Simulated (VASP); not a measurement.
Write the native input for VASP 6.6.1 that does the following.

* Task: G0W0 quasiparticle levels
* Functional: PBE
* Potentials or basis: VASP PAW PBE potentials, release 64 (Te_GW, Pb_d_GW)
* Cutoff: 500 eV
* k mesh: 4 × 4 × 4
* Occupations: gaussian, width 0.01 eV
* Spin: no spin polarisation
* Dipole correction: no
* GW scheme: G0W0
* GW iterations: 1
* Cutoff of the response function: 80
* Frequency points: 48
* Empty bands: 113
* Further INCAR settings: ALGO = EVGW0; EDIFF = 1e-08; NBANDS = 124

TePb:

```
Te Pb
1.0
     0.00000    3.26786    3.26786
     3.26786    0.00000    3.26786
     3.26786    3.26786    0.00000
Te Pb
1 1
Cartesian
  3.2679 3.2679 3.2679
  0.0000 0.0000 0.0000
```

One way to write it, as run:

POSCAR

```
TePb
1.0
    0.0000000000      3.2678555511      3.2678555511
    3.2678555511      0.0000000000      3.2678555511
    3.2678555511      3.2678555511      0.0000000000
Te Pb
1 1
Direct
    0.5000000000      0.5000000000      0.5000000000
    0.0000000000      0.0000000000      0.0000000000
```

INCAR.step1

```
SYSTEM = TePb
  PREC = Accurate
  ENCUT = 500
  EDIFF = 1E-8
  ISMEAR = 0
  SIGMA = 0.01
  LREAL = .False.
  LASPH = .True.
  NELM = 60
  ALGO = Normal
  LWAVE = .True.
  LCHARG = .False.
  GGA = PE
```

INCAR.step2

```
SYSTEM = TePb
  PREC = Accurate
  ENCUT = 500
  EDIFF = 1E-8
  ISMEAR = 0
  SIGMA = 0.01
  LREAL = .False.
  LASPH = .True.
  NELM = 1
  ALGO = Exact
  LWAVE = .True.
  LCHARG = .False.
  GGA = PE
  NBANDS = 124
  LOPTICS = .True.
  ISTART = 1
```

INCAR.step3

```
SYSTEM = TePb
  PREC = Accurate
  ENCUT = 500
  EDIFF = 1E-8
  ISMEAR = 0
  SIGMA = 0.01
  LREAL = .False.
  LASPH = .True.
  ALGO = EVGW0
  LWAVE = .False.
  LCHARG = .False.
  GGA = PE
  NELMGW = 1
  NBANDS = 124
  ENCUTGW = 80.0
  NOMEGA = 48
  PRECFOCK = Fast
  ISTART = 1
  NBANDSGW = 19
```

KPOINTS

```
Automatic mesh
0
Gamma
  4 4 4
  0 0 0
```

Potentials or basis: VASP PAW PBE potentials, release 64 (Te_GW, Pb_d_GW).

Run with:

```sh
$ cat potpaw_PBE.64/Te_GW/POTCAR potpaw_PBE.64/Pb_d_GW/POTCAR > POTCAR
$ cp INCAR.step1 INCAR
$ mpirun -np 1 vasp_std > vasp.out
$ cp INCAR.step2 INCAR
$ mpirun -np 1 vasp_std > vasp.out
$ cp INCAR.step3 INCAR
$ mpirun -np 1 vasp_std > vasp.out
```

It gave:

| Item | Value |
| --- | --- |
| Quasiparticle gap | 1.72 eV |
| Least direct quasiparticle gap | 1.72 eV |
| Band gap of the starting levels on the mesh | 0.80 eV |
| Least direct gap of the starting levels on the mesh | 0.80 eV |

Caveat: the k points lie up to 0.42 Å⁻¹ apart; screening cutoff and mesh are small and nothing is extrapolated, so the quasiparticle values aren't converged; spin-orbit coupling is left out, which moves the levels of the heavy elements.

It took 7.2 min on 1 thread of Intel(R) Xeon(R) Platinum 8488C (Sapphire Rapids), with other jobs on the host, peak memory 0.91 GiB.

A closer look at the VASP input:

There is a warning in the output of the VASP run above:

```
Automatic setting of frequency mesh for GW failed. Frequency mesh
properly not suitable for determining QP energies. Consider
increasing number of kpoints.
```

The frequency grid, with NOMEGA = 48 and OMEGAMAX left to VASP, is too coarse for a Kohn–Sham gap of 0.80 eV. The warning speaks of k-points, but it appears when OMEGAMAX/NOMEGA is more than about half the Kohn–Sham gap, and a denser frequency grid ends it on the same k mesh.

The run was repeated with these lines in the INCAR, all else as before:

```
NOMEGA = 96
OMEGAMAX = 30
```

The warning no longer appears. A third run, with NOMEGA = 192, tests whether that is enough.

|  | first run | second run | third run |
| --- | --- | --- | --- |
| quasiparticle gap (eV) | 1.72 | 1.08 | 1.06 |

The coarse grid made the gap 0.64 eV wider than the second run's. Refining further moves it by only 0.02 eV, so about 1.06 eV is the value to keep from these settings. The k mesh, the bands and the response cutoff are unchanged, so this says nothing about their convergence.

All runs used VASP 6.6.1, the later ones in a build with local bug fixes that don't change this comparison. The second took 262 s on one core of an Intel Xeon 6975P-C, on a shared host.
